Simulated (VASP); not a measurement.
# Gd (Gadolinium): magnetic moments, functional by functional, part 2 of 2

Aim: the magnetic moments of Gd (Gadolinium) at several levels of theory. The starting structure is a measured crystal structure from the Crystallography Open Database. The reference starts from ferromagnetic moments.

VASP 6.6.1.

Results so far: PBEsol 6.73 μB on Gd; LDA 6.70 μB on Gd; PBE 6.72 μB on Gd; r2SCAN 6.76 μB on Gd.

### 6. Run with PBEsol + spin-orbit coupling

Level of this step: PBEsol, spin-orbit coupling, spin-polarised from a ferromagnetic start; plane waves and PAW (Gd) (VASP).

Spin-orbit coupling is switched on in this step. This run uses an 8×8×4 mesh.

INCAR reads:

```
SYSTEM = Gd
PREC = Accurate
ENCUT = 420
EDIFF = 1E-06
NELM = 150
ISMEAR = 1
SIGMA = 0.1
LREAL = .FALSE.
ALGO = Normal
GGA = PS
LNONCOLLINEAR = .TRUE.
MAGMOM = 0 0 7 0 0 7
NBANDS = 48
GGA_COMPAT = .FALSE.
LASPH = .TRUE.
LSORBIT = .TRUE.
LORBMOM = .TRUE.
ISYM = -1
LMAXMIX = 6
LORBIT = 11
LWAVE = .FALSE.
LCHARG = .FALSE.
KPAR = 2
```

POSCAR reads:

```
Gd
1.0
    3.6360000000      0.0000000000      0.0000000000
   -1.8180000000      3.1488683682      0.0000000000
    0.0000000000      0.0000000000      5.7826000000
Gd
2
Direct
    0.6666666667      0.3333333333      0.7500000000
    0.3333333333      0.6666666667      0.2500000000
```

KPOINTS reads:

```
Automatic mesh
0
Gamma
8 8 4
0 0 0
```

The projector-augmented-wave data sets are Gd (PBE family, release 64).

Started as:

```sh
$ mpirun -np 2 vasp_ncl
```

Output:

```text
[banner, memory and clock lines left out]
running    2 mpi-ranks, on    1 nodes
[...]
[... a notice as in an earlier step ...]

 LDA part: xc-table for (Slater+PW92), standard interpolation
 POSCAR, INCAR and KPOINTS ok, starting setup
[...]
entering main loop
       N       E                     dE             d eps       ncg     rms          rms(c)
DAV:   1     0.389151467859E+03    0.38915E+03   -0.86147E+03 31632   0.577E+03
DAV:   2     0.132413134893E+03   -0.25674E+03   -0.22037E+03 39280   0.766E+02
DAV:   3     0.975626895872E+01   -0.12266E+03   -0.11965E+03 39384   0.429E+02
DAV:   4    -0.132277287907E+02   -0.22984E+02   -0.22328E+02 44208   0.171E+02
[...]
DAV:  58    -0.253013130408E+02   -0.26597E-02   -0.27080E-03 44632   0.859E-01    0.874E+00
DAV:  59    -0.252989001212E+02    0.24129E-02   -0.55645E-03 44608   0.166E+00    0.719E+00
DAV:  60    -0.252990725355E+02   -0.17241E-03   -0.33008E-03 45632   0.149E+00    0.568E+00
 hard stop encountered!  aborting job ...
|                                                                             |
|           W    W    AA    RRRRR   N    N  II  N    N   GGGG   !!!           |
|           W    W   A  A   R    R  NN   N  II  NN   N  G    G  !!!           |
|           W    W  A    A  R    R  N N  N  II  N N  N  G       !!!           |
|           W WW W  AAAAAA  RRRRR   N  N N  II  N  N N  G  GGG   !            |
|           WW  WW  A    A  R   R   N   NN  II  N   NN  G    G                |
|           W    W  A    A  R    R  N    N  II  N    N   GGGG   !!!           |
|                                                                             |
|     The electronic self-consistency was not achieved in the given           |
|     number of steps (NELM). The forces and other quantities evaluated       |
|     might not be reliable so examine the results carefully. If you find     |
|     spurious results, we suggest increasing NELM, if you were close to      |
|     convergence or switching to a different ALGO or adjusting the           |
|     density mixing parameters otherwise.                                    |
|                                                                             |

 soft stop encountered!  aborting job ...
```

Elapsed: 51 min, on 2 MPI ranks of AMD EPYC 7R43, shared host.

The run was stopped at its time limit.

### 7. Run with PBEsol from an antiferromagnetic start

INCAR reads:

```
SYSTEM = Gd
PREC = Accurate
ENCUT = 420
EDIFF = 1E-06
NELM = 150
ISMEAR = 1
SIGMA = 0.1
LREAL = .FALSE.
ALGO = Normal
GGA = PS
NBANDS = 25
ISPIN = 2
MAGMOM = 7 -7
LMAXMIX = 6
LORBIT = 11
LWAVE = .FALSE.
LCHARG = .FALSE.
KPAR = 2
```

POSCAR is that of step 6.

KPOINTS reads:

```
Automatic mesh
0
Gamma
8 8 6
0 0 0
```

Started as:

```sh
$ mpirun -np 2 vasp_std
```

Output:

```text
[... set-up lines as in an earlier step ...]
 entering main loop
       N       E                     dE             d eps       ncg     rms          rms(c)
DAV:   1     0.244603160363E+03    0.24460E+03   -0.10915E+04  5264   0.557E+03
DAV:   2     0.350556597775E+02   -0.20955E+03   -0.20150E+03  5475   0.440E+02
DAV:   3    -0.111270761776E+02   -0.46183E+02   -0.45070E+02  6903   0.208E+02
DAV:   4    -0.185564328347E+02   -0.74294E+01   -0.73464E+01  7908   0.800E+01
[...]
DAV:  51    -0.240385954390E+02    0.11387E-04   -0.51648E-05  7911   0.226E-01    0.170E-01
DAV:  52    -0.240385925483E+02    0.28906E-05   -0.25130E-05  6813   0.899E-02    0.997E-02
DAV:  53    -0.240385929668E+02   -0.41848E-06   -0.56647E-06  4787   0.306E-02
   1 F= -.24038593E+02 E0= -.24038875E+02  d E =0.845915E-03  mag=     0.0000
```

The job ended after 2.9 min (2 MPI ranks; peak memory 0.41 GiB).

Parts of OUTCAR (step 7):

```text
  Total       -1.3530348     -1.3530348     -1.2863908      0.0000000     -0.0000000      0.0000000
  in kB      -32.7429670    -32.7429670    -31.1302037      0.0000000     -0.0000000      0.0000000
  external PRESSURE =     -32.2053793 kB  Pullay stress =       0.0000000 kB

  FREE ENERGIE OF THE ION-ELECTRON SYSTEM (eV)
  ---------------------------------------------------
  free  energy   TOTEN  =       -24.0385929668 eV

  energy  without entropy=      -24.0394388816  energy(sigma->0) =      -24.03887494

 magnetization (x)
# of ion       s       p       d       f       tot
--------------------------------------------------
    1        0.009  -0.061   0.193   6.796   6.937
    2       -0.009   0.061  -0.193  -6.796  -6.937
--------------------------------------------------
tot          0.000   0.000   0.000  -0.000  -0.000

[... 3 parts as in an earlier step ...]

[... 1 further part left out ...]
[key lines of the parts left out:]
E-fermi :   2.7892
```

PBEsol from an antiferromagnetic start: the moments inside the Gd spheres have a mean size of 6.94 μB, and the cell carries 0.00 μB, with no gap. Against the ferromagnetic start the energy is -107.4 meV an atom.

### 8. The runs compared

| run | ended | mean size of the moment on Gd (μB) | cell (μB) | gap on the mesh (eV) | core minutes |
| --- | --- | --- | --- | --- | --- |
| PBEsol | converged | 6.73 | 13.73 | none | 6.5 |
| LDA | converged | 6.7 | 13.71 | none | 5.6 |
| PBE | converged | 6.72 | 13.73 | none | 7.07 |
| r2SCAN | converged | 6.76 | 13.84 | none | 35.4 |
| PBEsol + spin-orbit coupling | cut off by time | - | - | - | 102.0 |
| PBEsol from an antiferromagnetic start | converged | 6.94 | 0.0 | none | 5.83 |

Core minutes are wall time times ranks of the run shown, on a shared host.

### 9. What came out

- mean size of the moment on Gd, PBEsol: 6.73 μB
- mean size of the moment on Gd, LDA: 6.70 μB
- mean size of the moment on Gd, PBE: 6.72 μB
- mean size of the moment on Gd, r2SCAN: 6.76 μB
- mean size of the moment on Gd, PBEsol from an antiferromagnetic start: 6.94 μB

**Reading.** From the same magnetic start, the Gd moment of Gd (Gadolinium) lies between 6.70 μB (LDA) and 6.76 μB (r2SCAN). With PBEsol the antiferromagnetic start ends lower, by 107.4 meV an atom. LASPH is on in some of these runs and off in others, which adds a little to the differences. Orbital moments aren't included. Moments are counted inside the PAW spheres, so the part between the atoms is missing from them. The magnetic order was set by hand and not searched for; longer or canted orders weren't tried. The orders are compared on one fixed geometry, and relaxing each could change the distance or its sign. No result to use came from PBEsol + spin-orbit coupling. Further runs on this material are not shown.

### Going back: too few bands

The run discussed here is from an earlier part, so its input isn't shown above.

The log of the single point of Gd at r2SCAN has this warning:

```text
 -----------------------------------------------------------------------------
|                                                                             |
|           W    W    AA    RRRRR   N    N  II  N    N   GGGG   !!!           |
|           W    W   A  A   R    R  NN   N  II  NN   N  G    G  !!!           |
|           W    W  A    A  R    R  N N  N  II  N N  N  G       !!!           |
|           W WW W  AAAAAA  RRRRR   N  N N  II  N  N N  G  GGG   !            |
|           WW  WW  A    A  R   R   N   NN  II  N   NN  G    G                |
|           W    W  A    A  R    R  N    N  II  N    N   GGGG   !!!           |
|                                                                             |
|     Your highest band is occupied at some k-points! Unless you are          |
|     performing a calculation for an insulator or semiconductor, without     |
|     unoccupied bands, you have included TOO FEW BANDS!! Please increase     |
|     the parameter NBANDS in file INCAR to ensure that the highest band      |
|     is unoccupied at all k-points. It is always recommended to include      |
|     a few unoccupied bands to accelerate the convergence of                 |
|     molecular-dynamics runs (even for insulators or semiconductors),        |
|     since the presence of unoccupied bands improves wavefunction            |
|     prediction and helps to suppress 'band-crossings'.                      |
|                                                                             |
 -----------------------------------------------------------------------------
```

With 25 bands, the top one's occupation isn't zero at some k points. With no empty band above it, the run can't tell whether further states should be occupied. If they should, the Fermi level and all that follows from it are off.

The rerun has more bands. Changes to INCAR:

```diff
-NBANDS = 25
+NBANDS = 48
-KPAR = 2
+KPAR = 4
```

KPAR shares the k points among the ranks. The runs side by side:

| run | bands | moment of the cell (μB) | largest atomic moment (μB) | wall time |
| --- | --- | --- | --- | --- |
| first run | 25 | 13.844 | 6.761 | 18 min |
| the same again | 25 | 13.844 | 6.761 | 7.8 min |
| test | 40 | 15.901 | 7.094 | 6.1 min |
| rerun | 48 | 15.902 | 7.094 | 7 min |

The last step of the series changes these results by at most 0.002 μB, which is about how well the rerun is converged in this setting. The warning on the bands is gone from the rerun's log. The first run was on 2 MPI ranks of AMD EPYC 7R43 (Zen 3), shared host. The new runs used another build of VASP 6.6.1, on 4 MPI ranks of AMD EPYC (Zen 3) in a virtual machine, shared host.

The moment of the cell goes from 13.844 to 15.902 μB (+14.9 %) and the largest atomic moment goes from 6.761 to 7.094 μB (+4.9 %). An open f shell has many self-consistent states close together, and a small change of settings can tip a run from one into another. So part of these changes can be a change of state, and no run here is shown to hold the lowest.

### Going back: too few bands and LASPH was left off

The input and log of the main run discussed here aren't shown above.

The log of the cell relaxation of Gd at PBEsol with 33.10 Å³ of cell an atom has this warning:

```text
 -----------------------------------------------------------------------------
|                                                                             |
|           W    W    AA    RRRRR   N    N  II  N    N   GGGG   !!!           |
|           W    W   A  A   R    R  NN   N  II  NN   N  G    G  !!!           |
|           W    W  A    A  R    R  N N  N  II  N N  N  G       !!!           |
|           W WW W  AAAAAA  RRRRR   N  N N  II  N  N N  G  GGG   !            |
|           WW  WW  A    A  R   R   N   NN  II  N   NN  G    G                |
|           W    W  A    A  R    R  N    N  II  N    N   GGGG   !!!           |
|                                                                             |
|     Your highest band is occupied at some k-points! Unless you are          |
|     performing a calculation for an insulator or semiconductor, without     |
|     unoccupied bands, you have included TOO FEW BANDS!! Please increase     |
|     the parameter NBANDS in file INCAR to ensure that the highest band      |
|     is unoccupied at all k-points. It is always recommended to include      |
|     a few unoccupied bands to accelerate the convergence of                 |
|     molecular-dynamics runs (even for insulators or semiconductors),        |
|     since the presence of unoccupied bands improves wavefunction            |
|     prediction and helps to suppress 'band-crossings'.                      |
|                                                                             |
 -----------------------------------------------------------------------------
```

With 25 bands, the top one's occupation isn't zero at some k points. With no empty band above it, the run can't tell whether further states should be occupied. If they should, the Fermi level and all that follows from it are off.

The input of the same run doesn't set LASPH, which is off by default. Inside the PAW spheres, exchange and correlation then miss part of what the density's non-spherical shape contributes. That usually matters most for d and f shells, such as those of Gd, and VASP doesn't warn of it.

The rerun has more bands and turns LASPH on. Changes to INCAR:

```diff
-NBANDS = 25
+NBANDS = 48
-KPAR = 2
+KPAR = 4
+LASPH = .TRUE.
```

KPAR shares the k points among the ranks. The runs side by side:

| run | bands | LASPH | largest atomic moment (μB) | wall time |
| --- | --- | --- | --- | --- |
| first run | 25 | off | 6.724 | 15 min |
| the same again | 25 | off | 6.724 | 13 min |
| test | 40 | on | 7.014 | 6.8 min |
| rerun | 48 | on | 7.014 | 8 min |

The last two rows agree within 0.001 μB. The warning on the bands is gone from the rerun's log. The first run was on 2 MPI ranks of AMD EPYC 7R43 (Zen 3), shared host. The new runs used another build of VASP 6.6.1, on 4 MPI ranks of AMD EPYC (Zen 4) in a virtual machine, shared host.

The same test was made on these other runs of the study:

| run | quantity | first | rerun | wall time, on various hosts |
| --- | --- | --- | --- | --- |
| PBEsol single point, 8×8×6 mesh, first cell vector 3.636 Å, ENCUT 420 eV | moment of the cell (μB) | 13.731 | 15.308 | 3.2 min (2 ranks) → 3.6 min (2 ranks) |
|  | largest atomic moment (μB) | 6.727 | 7.010 |  |
| PBE single point, 8×8×6 mesh, first cell vector 3.636 Å, ENCUT 420 eV | moment of the cell (μB) | 13.729 | 15.306 | 3.5 min (2 ranks) → 4.6 min (2 ranks) |
|  | largest atomic moment (μB) | 6.723 | 7.005 |  |
| PBEsol cell relaxation, 8×8×6 mesh, first cell vector 3.524 Å, ENCUT 450 eV | largest atomic moment (μB) | 6.724 | 7.014 | 4.1 min (2 ranks) → 39 min (2 ranks) |
| PBEsol single point, 8×8×6 mesh, first cell vector 3.521 Å, ENCUT 420 eV | largest atomic moment (μB) | 6.725 | 7.014 | 3.2 min (2 ranks) → 3.5 min (2 ranks) |
| PBEsol single point, 5×5×3 mesh, first cell vector 3.636 Å, ENCUT 420 eV | largest atomic moment (μB) | 6.730 | 7.006 | 64 s (2 ranks) → 80 s (2 ranks) |
| PBEsol single point, 12×12×8 mesh, first cell vector 3.636 Å, ENCUT 420 eV | largest atomic moment (μB) | 6.732 | 7.018 | 5.1 min (2 ranks) → 7 min (2 ranks) |
| PBEsol single point, 8×8×6 mesh, first cell vector 3.636 Å, ENCUT 570 eV | moment of the cell (μB) | 13.731 | 15.308 | 4.8 min (2 ranks) → 4.3 min (2 ranks) |
|  | largest atomic moment (μB) | 6.726 | 7.010 |  |

The largest atomic moment goes from 6.724 to 7.014 μB (+4.3 %). The rerun also ends with another magnetic moment than the first run. An open f shell has many self-consistent states close together, and a small change of settings can tip a run from one into another. So part of these changes can be a change of state, and no run here is shown to hold the lowest.

### Going back: too few bands and the electronic cycle stopped too early

The input and log of the main run discussed here aren't shown above.

The log of the single point of Gd at PBEsol+U with LDAUU = 8 has this warning:

```text
 -----------------------------------------------------------------------------
|                                                                             |
|           W    W    AA    RRRRR   N    N  II  N    N   GGGG   !!!           |
|           W    W   A  A   R    R  NN   N  II  NN   N  G    G  !!!           |
|           W    W  A    A  R    R  N N  N  II  N N  N  G       !!!           |
|           W WW W  AAAAAA  RRRRR   N  N N  II  N  N N  G  GGG   !            |
|           WW  WW  A    A  R   R   N   NN  II  N   NN  G    G                |
|           W    W  A    A  R    R  N    N  II  N    N   GGGG   !!!           |
|                                                                             |
|     Your highest band is occupied at some k-points! Unless you are          |
|     performing a calculation for an insulator or semiconductor, without     |
|     unoccupied bands, you have included TOO FEW BANDS!! Please increase     |
|     the parameter NBANDS in file INCAR to ensure that the highest band      |
|     is unoccupied at all k-points. It is always recommended to include      |
|     a few unoccupied bands to accelerate the convergence of                 |
|     molecular-dynamics runs (even for insulators or semiconductors),        |
|     since the presence of unoccupied bands improves wavefunction            |
|     prediction and helps to suppress 'band-crossings'.                      |
|                                                                             |
 -----------------------------------------------------------------------------
```

With 25 bands, the top one's occupation isn't zero at some k points. With no empty band above it, the run can't tell whether further states should be occupied. If they should, the Fermi level and all that follows from it are off.

The electronic cycle of the same run ended like this:

```text
DAV: 100    -0.229444058710E+02   -0.14686E-05   -0.96579E-06  2564   0.144E-02    0.101E-01
DAV: 101    -0.229444071419E+02   -0.12710E-05   -0.91319E-06  2973   0.154E-02    0.876E-02
DAV: 102    -0.229444079981E+02   -0.85611E-06   -0.81336E-06  2546   0.151E-02
```

It met EDIFF = 1e-06 eV while the density's residual, rms(c) in the last column, was still 0.0088. EDIFF only tests the change in energy from one step to the next, and that can pause while the density is still moving.

The rerun has more bands and has a tighter EDIFF. Changes to INCAR:

```diff
-EDIFF = 1E-06
+EDIFF = 1E-09
-NELM = 150
+NELM = 300
-NBANDS = 25
+NBANDS = 48
```

Before and after:

| run | bands | EDIFF (eV) | last rms(c) | moment of the cell (μB) | wall time |
| --- | --- | --- | --- | --- | --- |
| first run | 25 | 1e-06 | 8.8e-03 | 13.844 | 4.2 min |
| the same again | 25 | 1e-06 | 1.3e-03 | 13.844 | 4.4 min |
| test | 40 | 1e-08 | 3.8e-04 | 15.474 | 1.8 min |
| rerun | 48 | 1e-09 | 1.5e-05 | 15.474 | 2.3 min |

The last step of the series changes these results by at most 0.001 μB, which is about how well the rerun is converged in these settings. The warning on the bands is gone from the rerun's log. The first run was on 2 MPI ranks of AMD EPYC 7R43 (Zen 3), shared host. The new runs used another build of VASP 6.6.1, on 2 MPI ranks of AMD EPYC (Zen 3) in a virtual machine, shared host.

The same test was made on these other runs of the study:

| run | quantity | first | rerun | wall time, on various hosts |
| --- | --- | --- | --- | --- |
| LDA single point, with LASPH turned on too | moment of the cell (μB) | 13.707 | 14.979 | 2.8 min (2 ranks) → 5.2 min (2 ranks) |
|  | largest atomic moment (μB) | 6.698 | 6.940 |  |
| PBEsol+U single point, LDAUU 4 | moment of the cell (μB) | 13.839 | 15.443 | 4.1 min (2 ranks) → 1.7 min (2 ranks) |
| PBEsol+U single point, LDAUU 6 | moment of the cell (μB) | 13.844 | 15.462 | 4.1 min (2 ranks) → 1.7 min (2 ranks) |

The moment of the cell goes from 13.844 to 15.474 μB (+11.8 %). These values supersede the first ones. Other numbers and conclusions that rest on the first run may be off too.

### Rerun: the electronic cycle stopped too early and LASPH was left off

The electronic cycle of the single point in step 7 ended like this:

```text
DAV:  51    -0.240385954390E+02    0.11387E-04   -0.51648E-05  7911   0.226E-01    0.170E-01
DAV:  52    -0.240385925483E+02    0.28906E-05   -0.25130E-05  6813   0.899E-02    0.997E-02
DAV:  53    -0.240385929668E+02   -0.41848E-06   -0.56647E-06  4787   0.306E-02
```

It met EDIFF = 1e-06 eV while the density's residual, rms(c) in the last column, was still 0.01. EDIFF only tests the change in energy from one step to the next, and that can pause while the density is still moving.

The input of the same run doesn't set LASPH, which is off by default. Inside the PAW spheres, exchange and correlation then miss part of what the density's non-spherical shape contributes. That usually matters most for d and f shells, such as those of Gd, and VASP doesn't warn of it.

The rerun has a tighter EDIFF and turns LASPH on. Changes to INCAR:

```diff
-EDIFF = 1E-06
+EDIFF = 1E-09
-NELM = 150
+NELM = 300
+LASPH = .TRUE.
```

Started by `mpirun -np 2 vasp_std`, it ends with:

```text
DAV:  74    -0.240387814307E+02   -0.15962E-08   -0.46743E-10  3142   0.470E-04    0.162E-03
DAV:  75    -0.240387814320E+02   -0.13624E-08   -0.32997E-10  3191   0.370E-04    0.136E-03
DAV:  76    -0.240387814327E+02   -0.69394E-09   -0.30959E-10  3055   0.462E-04
   1 F= -.24038781E+02 E0= -.24039064E+02  d E =0.848134E-03  mag=    -0.0000
```

Before and after:

| run | EDIFF (eV) | last rms(c) | LASPH | pressure (GPa) | largest atomic moment (μB) | wall time |
| --- | --- | --- | --- | --- | --- | --- |
| first run | 1e-06 | 1.0e-02 | off | -3.22 | 6.937 | 2.9 min |
| the same again | 1e-06 | 2.6e-03 | off | -3.10 | 6.937 | 2.7 min |
| test | 1e-08 | 1.9e-03 | on | -3.27 | 6.937 | 3.7 min |
| rerun | 1e-09 | 1.4e-04 | on | -3.17 | 6.936 | 4.4 min |

The last two rows agree within 0.10 GPa and 0.002 μB, so these results are converged in these settings to about that. The first run was on 2 MPI ranks of AMD EPYC 7R43 (Zen 3), shared host. The new runs used another build of VASP 6.6.1, on 2 MPI ranks of AMD EPYC (Zen 4) in a virtual machine, shared host.

These results rest on several runs, and are worked out again from their reruns, with all of each rerun's changes:

| result | first | from the reruns | change |
| --- | --- | --- | --- |
| energy of the antiparallel start less the parallel one, PBEsol (meV/atom) | -107.4 | -5.7 | +101.7 |

With all the reruns' changes together, the energy of the antiparallel start less the parallel one, PBEsol comes to -5.7 meV/atom in place of -107.4. An open f shell has many self-consistent states close together, and a small change of settings can tip a run from one into another. So part of these changes can be a change of state, and no run here is shown to hold the lowest.

[Lines on the potential files, build, host, timing and source positions are cut from VASP's logs without a mark.]

[Logs are printed without paths, hosts, clocks, repeated set-up lines and the standing remarks that a program may print on its own settings, such as how far it seeks lower states.]

[Hosts, paths, dates, database ids (printed as entryN), source tags and the programs' standing remarks are cut or masked in the printed files.]
